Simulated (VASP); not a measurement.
# InGa3P4 (P-43m) in VASP: dielectric tensor with r2SCAN

Aim: the dielectric tensor of InGa3P4 with r2SCAN.

All numbers are computed with VASP 6.6.1; they aren't measurements. Logs are shortened: lines on timing, memory, paths and dates and some standing lists are left out, and cuts for length are marked.

**1. The cell of the first run**

The structure is cubic, space group P-43m (No. 215). The conventional cell has a = 5.566 Å, b = 5.566 Å, c = 5.566 Å, α = 90.00°, β = 90.00°, γ = 90.00°. Within 3.1 Å of Ga (site symmetry -42m) lie 4 P at 2.38 Å. Within 3.1 Å of P (site symmetry 3m) lie 3 Ga at 2.38 Å and 1 In at 2.51 Å. In (site symmetry -43m) has 4 P at 2.51 Å within 3.3 Å.

**2. Dielectric tensor, r2SCAN**

INCAR reads:

```
PREC = Accurate ; ENCUT = 520
EDIFF = 1E-8 ; ISMEAR = 0
SIGMA = 0.01 ; LREAL = F
LASPH = T ; NELM = 80
ALGO = Normal ; ISIF = 2
LWAVE = F ; LCHARG = F
METAGGA = R2SCAN ; LMIXTAU = T
LCALCEPS = T ; KPAR = 4
```

KPOINTS reads:

```
Automatic mesh
0
Gamma
  4 4 4
```

POSCAR reads:

```
InGa3P4
1.0
    5.5664661521      0.0000000000      0.0000000000
    0.0000000000      5.5664661521      0.0000000000
    0.0000000000      0.0000000000      5.5664661521
Ga P In
3 4 1
Direct
    0.5000000000      0.0000000000      0.0000000000
    0.0000000000      0.5000000000      0.0000000000
    0.0000000000      0.0000000000      0.5000000000
    0.7602244760      0.2397755240      0.2397755240
    0.2397755240      0.7602244760      0.2397755240
    0.2397755240      0.2397755240      0.7602244760
    0.7602244760      0.7602244760      0.7602244760
    0.5000000000      0.5000000000      0.5000000000
```

Potentials or basis: VASP PAW PBE potentials, release 64 (Ga_d, P, In_d).

Launch:

```sh
$ cat potpaw_PBE.64/Ga_d/POTCAR potpaw_PBE.64/P/POTCAR potpaw_PBE.64/In_d/POTCAR > POTCAR
$ mpirun -np 4 vasp_std > vasp.out
```

OUTCAR:

```text
PREC = Accurate
   ENCUT = 520
   EDIFF = 1E-8
   ISMEAR = 0
   LREAL = F
   LASPH = T
   NELM = 80
   ISIF = 2
   METAGGA = R2SCAN

 ion  position               nearest neighbor table
   1  0.500  0.000  0.000-   4 2.38   5 2.38   6 2.38   7 2.38
   2  0.000  0.500  0.000-   4 2.38   5 2.38   6 2.38   7 2.38
   3  0.000  0.000  0.500-   4 2.38   5 2.38   6 2.38   7 2.38
   4  0.760  0.240  0.240-   1 2.38   2 2.38   3 2.38   8 2.51
   5  0.240  0.760  0.240-   1 2.38   2 2.38   3 2.38   8 2.51
   6  0.240  0.240  0.760-   1 2.38   2 2.38   3 2.38   8 2.51
   7  0.760  0.760  0.760-   1 2.38   2 2.38   3 2.38   8 2.51
   8  0.500  0.500  0.500-   4 2.51   5 2.51   6 2.51   7 2.51

  LATTYP: Found a simple cubic cell.
 ALAT       =     5.5664661521

  Lattice vectors:

 A1 = (   5.5664661521,   0.0000000000,   0.0000000000)
 A2 = (   0.0000000000,   5.5664661521,   0.0000000000)
 A3 = (   0.0000000000,   0.0000000000,   5.5664661521)

Analysis of symmetry for initial positions (statically):
=====================================================================
 Subroutine PRICEL returns:
 Original cell was already a primitive cell.

 Routine SETGRP: Setting up the symmetry group for a
 simple cubic supercell.

 Subroutine GETGRP returns: Found 24 space group operations
 (whereof 24 operations were pure point group operations)
 out of a pool of 48 trial point group operations.

The static configuration has the point symmetry T_d .

Analysis of symmetry for dynamics (positions and initial velocities):
=====================================================================
 Subroutine PRICEL returns:
 Original cell was already a primitive cell.

 Routine SETGRP: Setting up the symmetry group for a
 simple cubic supercell.

 Subroutine GETGRP returns: Found 24 space group operations
 (whereof 24 operations were pure point group operations)
 out of a pool of 48 trial point group operations.

The dynamic configuration has the point symmetry T_d .

 Subroutine INISYM returns: Found 24 space group operations
 (whereof 24 operations are pure point group operations),
 and found     1 'primitive' translations

----------------------------------------------------------------------------------------

                                     Primitive cell

  volume of cell :     172.4800

  direct lattice vectors                    reciprocal lattice vectors
     5.566466152  0.000000000  0.000000000     0.179647190  0.000000000  0.000000000
     0.000000000  5.566466152  0.000000000     0.000000000  0.179647190  0.000000000
     0.000000000  0.000000000  5.566466152     0.000000000  0.000000000  0.179647190

  length of vectors
     5.566466152  5.566466152  5.566466152     0.179647190  0.179647190  0.179647190

  position of ions in fractional coordinates (direct lattice)
     0.500000000  0.000000000  0.000000000
     0.000000000  0.500000000  0.000000000
     0.000000000  0.000000000  0.500000000
     0.760224476  0.239775524  0.239775524
     0.239775524  0.760224476  0.239775524
     0.239775524  0.239775524  0.760224476
     0.760224476  0.760224476  0.760224476
     0.500000000  0.500000000  0.500000000

  ion indices of the primitive-cell ions
   primitive index   ion index
                 1           1
                 2           2
                 3           3
                 4           4
                 5           5
                 6           6
                 7           7
                 8           8

----------------------------------------------------------------------------------------

 KPOINTS: Automatic mesh

Automatic generation of k-mesh.
 Grid dimensions read from file:
 generate k-points for:    4    4    4

 Generating k-lattice:
[... 53 lines left out ...]
   ISIF   =      2    stress and relaxation
   ISYM   =      2    0-nonsym 1-usesym 2-fastsym
   POTIM  = 0.5000    time-step for ionic-motion
   TEBEG  =    0.0;   TEEND  =   0.0 temperature during run
   PSTRESS=    0.0 pullay stress
   NELECT =      72.0000    total number of electrons
   NUPDOWN=      -1.0000    fix difference up-down
   EMIN   =  10.00;   EMAX   =-10.00  energy-range for DOS
   EFERMI =   0.00;   METHOD = LEGACY
   ISMEAR =     0;   SIGMA  =   0.01  broadening in eV -4-tet -1-fermi 0-gaus
   EFERMI_NEDOS =   21; number of points for ismear=-14 and -15
   IALGO  =     38    algorithm
   IMIX   =      4    mixing-type and parameters
     AMIX     =   0.40;   BMIX     =  1.00
     AMIX_MAG =   1.60;   BMIX_MAG =  1.00
  volume/ion in A,a.u.               =      21.56       145.49
  Fermi-wavevector in a.u.,A,eV,Ry     =   1.223506  2.312091 20.367470  1.496967
  Thomas-Fermi vector in A             =   2.358614
   LORBIT       =      0    0 simple, 1 ext, 2 COOP (PROOUT), +10 PAW based schemes
   METAGGA = R2SCAN    functional components
   LHFCALC =     F    Hartree Fock is set to
   AEXX    =    0.0000 exact exchange contribution
   IVDW    =     0    specifies the selected vdW correction
   LEPSILON=     F    determine dielectric tensor
   LRPA    =     F    only Hartree local field effects (RPA)
   LRPA       =     F
 non-spin polarized calculation
 Gauss-broadening in eV      SIGMA  =   0.01
  energy-cutoff  :      520.00
  volume of cell :      172.48
 maximum number of plane-waves:      4697
 NGX is ok and might be reduce to    42
   NGX = 21   NGY = 21   NGZ = 21

 Total electronic dipole moment: p[elc]=(    -0.00000    -0.00000    -0.00000 ) |e| Angst

 Total electronic dipole moment: p[elc]=(     0.07929     0.00000     0.00000 ) |e| Angst

 Total electronic dipole moment: p[elc]=(     0.00000    -0.00000    -0.00000 ) |e| Angst

 number of electron      71.9999989 magnetization

 Free energy of the ion-electron system (eV)
  ---------------------------------------------------
  ext. energy  EPLUGINS =         0.00000000
  ---------------------------------------------------
  free energy    TOTEN  =       -96.48785919 eV

  energy without entropy =      -96.48785919  energy(sigma->0) =      -96.48785919

 E-fermi :   4.6410     XC(G=0): -10.3434

 val. band max:        4.5918648263   @ k =   0.0000   0.0000   0.0000
 cond. band min:   10000.0000000000   @ k =   0.0000   0.0000   0.0000
 fundamental gap:   9995.4081351737
 Fermi energy:         4.6410052951

 k-point     1 :       0.0000    0.0000    0.0000
  band No.  band energies     occupation
      1     -10.5283      2.00000
      2     -10.5281      2.00000
      3     -10.5280      2.00000
      4     -10.4178      2.00000
      5     -10.4172      2.00000
      6     -10.4167      2.00000
[... 955 lines left out ...]
     42   10000.0000      0.00000
     43   10000.0000      0.00000

------------------------ aborting loop because EDIFF is reached ----------------------------------------

            Ionic dipole moment: p[ion]=(   -72.36406   -72.36406   -72.36406 ) |e| Angst

 Total electronic dipole moment: p[elc]=(    -0.00000     0.00000     0.07929 ) |e| Angst

 MACROSCOPIC STATIC DIELECTRIC TENSOR (including local field effects)
 ------------------------------------------------------
           9.318374     0.000000     0.000000
          -0.000000     9.318374     0.000000
           0.000000     0.000000     9.318374
 ------------------------------------------------------

 PIEZOELECTRIC TENSOR (including local field effects) (e Angst)
          XX          YY          ZZ          XY          YZ          ZX
  --------------------------------------------------------------------------------
  x     0.00000     0.00000     0.00000     0.00000    -8.67422     0.00000
  y    -0.00000     0.00000    -0.00000     0.00000     0.00000    -8.67422
  z    -0.00000     0.00000     0.00000    -8.67422     0.00000     0.00000

 PIEZOELECTRIC TENSOR (including local field effects) (C/m^2)
          XX          YY          ZZ          XY          YZ          ZX
  --------------------------------------------------------------------------------
  x     0.00000     0.00000     0.00000     0.00000    -0.80575     0.00000
  y    -0.00000     0.00000    -0.00000     0.00000     0.00000    -0.80575
  z    -0.00000     0.00000     0.00000    -0.80575     0.00000     0.00000

 BORN EFFECTIVE CHARGES (including local field effects) (in |e|, cummulative output)
 ---------------------------------------------------------------------------------
 ion    1
    1     2.49513    -0.00000    -0.00000
    2     0.00000     2.14606    -0.00000
    3    -0.00000     0.00000     2.14606
 ion    2
    1     2.14606     0.00000    -0.00000
    2     0.00000     2.49513    -0.00000
    3    -0.00000     0.00000     2.14606
 ion    3
    1     2.14606     0.00000    -0.00000
    2     0.00000     2.14606    -0.00000
    3    -0.00000     0.00000     2.49513
 ion    4
    1    -2.28756    -0.07828    -0.07828
    2    -0.07828    -2.28756     0.07828
    3    -0.07828     0.07828    -2.28756
 ion    5
    1    -2.28756    -0.07828     0.07828
    2    -0.07828    -2.28756    -0.07828
    3     0.07828    -0.07828    -2.28756
 ion    6
    1    -2.28756     0.07828    -0.07828
    2     0.07828    -2.28756    -0.07828
    3    -0.07828    -0.07828    -2.28756
 ion    7
    1    -2.28756     0.07828     0.07828
    2     0.07828    -2.28756     0.07828
    3     0.07828     0.07828    -2.28756
 ion    8
    1     2.36299    -0.00000    -0.00000
    2     0.00000     2.36299    -0.00000
    3     0.00000     0.00000     2.36299

  FORCE on cell =-STRESS in cart. coord.  units (eV):
  Direction    XX          YY          ZZ          XY          YZ          ZX
  --------------------------------------------------------------------------------------
  -------------------------------------------------------------------------------------
  Total       -0.1256442     -0.1256442     -0.1256442      0.0000000     -0.0000000      0.0000000
  in kB       -1.1671168     -1.1671168     -1.1671168      0.0000000     -0.0000000      0.0000000
  external PRESSURE =      -1.1671168 kB  Pullay stress =       0.0000000 kB

 VOLUME and BASIS-vectors are now :
 -----------------------------------------------------------------------------
  energy-cutoff  :      520.00
  volume of cell :      172.48
      direct lattice vectors                 reciprocal lattice vectors
     5.566466152  0.000000000  0.000000000     0.179647190  0.000000000  0.000000000
     0.000000000  5.566466152  0.000000000     0.000000000  0.179647190  0.000000000
     0.000000000  0.000000000  5.566466152     0.000000000  0.000000000  0.179647190

 POSITION                                       TOTAL-FORCE (eV/Angst)
 -----------------------------------------------------------------------------------
      2.78323      0.00000      0.00000        -0.000000      0.000000      0.000000
      0.00000      2.78323      0.00000        -0.000000      0.000000      0.000000
      0.00000      0.00000      2.78323         0.000000      0.000000      0.000000
      4.23176      1.33470      1.33470        -0.005727      0.005727      0.005727
      1.33470      4.23176      1.33470         0.005727     -0.005727      0.005727
      1.33470      1.33470      4.23176         0.005727      0.005727     -0.005727
      4.23176      4.23176      4.23176        -0.005727     -0.005727     -0.005727
      2.78323      2.78323      2.78323        -0.000000      0.000000      0.000000
 -----------------------------------------------------------------------------------
    total drift:                                0.000000      0.000000     -0.000000

  FREE ENERGIE OF THE ION-ELECTRON SYSTEM (eV)
  ---------------------------------------------------
  free  energy   TOTEN  =       -96.4878591935 eV

  energy  without entropy=      -96.4878591935  energy(sigma->0) =      -96.48785919
```

Run time: 74 min. Hardware: 4 MPI ranks of Intel Xeon Platinum 8259CL at 2.50GHz (Skylake/Cascade Lake), shared host; peak memory 0.8 GiB.

What came out:

```yaml
Band_gap_on_the_k_mesh: 1.59 eV
Electronic_dielectric_tensor_diagonal: 9.32
Born_charges_mean_of_the_diagonal: Ga +2.26; P -2.29; In +2.36 e
```

Levels at points of the mesh, in eV from the valence-band top:
```csv
k point,band 32,band 33,band 34,band 35,band 36,band 37,band 38,band 39,band 40,band 41
"(0.00, 0.00, 0.00)",-2.62,-2.62,0.00,0.00,0.00,1.59,1.96,1.96,1.96,2.31
"(0.50, 0.00, 0.00)",-3.34,-1.85,-1.85,-1.43,-1.43,2.50,2.50,3.79,4.07,4.87
"(0.50, 0.50, 0.00)",-3.26,-1.56,-1.20,-1.00,-1.00,3.13,3.13,3.73,3.80,5.53
"(0.50, 0.50, 0.50)",-1.23,-1.23,-0.81,-0.81,-0.81,1.77,1.77,1.77,2.40,4.81
```

Electronic dielectric tensor:
```
9.32 0.00 0.00
0.00 9.32 0.00
0.00 0.00 9.32
```

Born effective charge tensors (e):
atom 1, Ga
```
2.50 0.00 0.00
0.00 2.15 0.00
0.00 0.00 2.15
```
atom 2, Ga
```
2.15 0.00 0.00
0.00 2.50 0.00
0.00 0.00 2.15
```
atom 3, Ga
```
2.15 0.00 0.00
0.00 2.15 0.00
0.00 0.00 2.50
```
atom 4, P
```
-2.29 -0.08 -0.08
-0.08 -2.29  0.08
-0.08  0.08 -2.29
```
atom 5, P
```
-2.29 -0.08  0.08
-0.08 -2.29 -0.08
 0.08 -0.08 -2.29
```
atom 6, P
```
-2.29  0.08 -0.08
 0.08 -2.29 -0.08
-0.08 -0.08 -2.29
```
atom 7, P
```
-2.29  0.08  0.08
 0.08 -2.29  0.08
 0.08  0.08 -2.29
```
atom 8, In
```
2.36 0.00 0.00
0.00 2.36 0.00
0.00 0.00 2.36
```

Dipole moments of the cell (e·Å, modulo the quantum; the electronic one includes what the last applied field induces): ionic -72.364, -72.364, -72.364; electronic 0.000, 0.000, 0.079

Caveat: the PAW data sets were made with another functional, which shifts forces and pressure a little; spin-orbit coupling is left out, which moves the levels of the heavy elements.

Where the log of VASP gives a gap of about 10000 eV, its empty bands hold a placeholder energy. The results here don't use that gap.

A closer look at the VASP input:

There is a warning in the output of the VASP run above:

```
One or more components of EFIELD_PEAD are too large for comfort. In
all probability, you are too near to the onset of Zener tunneling.
Possible SOLUTIONS:
) Choose a smaller electric field.
) Use a less dense grid of k-points.
```

The finite field is too strong for this gap and k mesh. Near the onset of Zener tunnelling the polarised state is no longer stable, and the response needn't be linear. A weaker field also needs a tight EDIFF, as the signal shrinks with it.

The run was repeated with this line in the INCAR, all else as before:

```
EFIELD_PEAD = 0.002 0.002 0.002
```

The warning no longer appears.

|  | first run | second run |
| --- | --- | --- |
| electronic dielectric constant, mean of the diagonal | 9.32 | 9.31 |
| largest Born charge in size, mean of the diagonal (e) | 2.36 | 2.38 |

Here the values hardly move, which could only be known by checking.

Both runs used VASP 6.6.1, the later one in a build with local bug fixes. The second took 46 min on one core of an Intel Xeon 6975P-C, on a shared host.
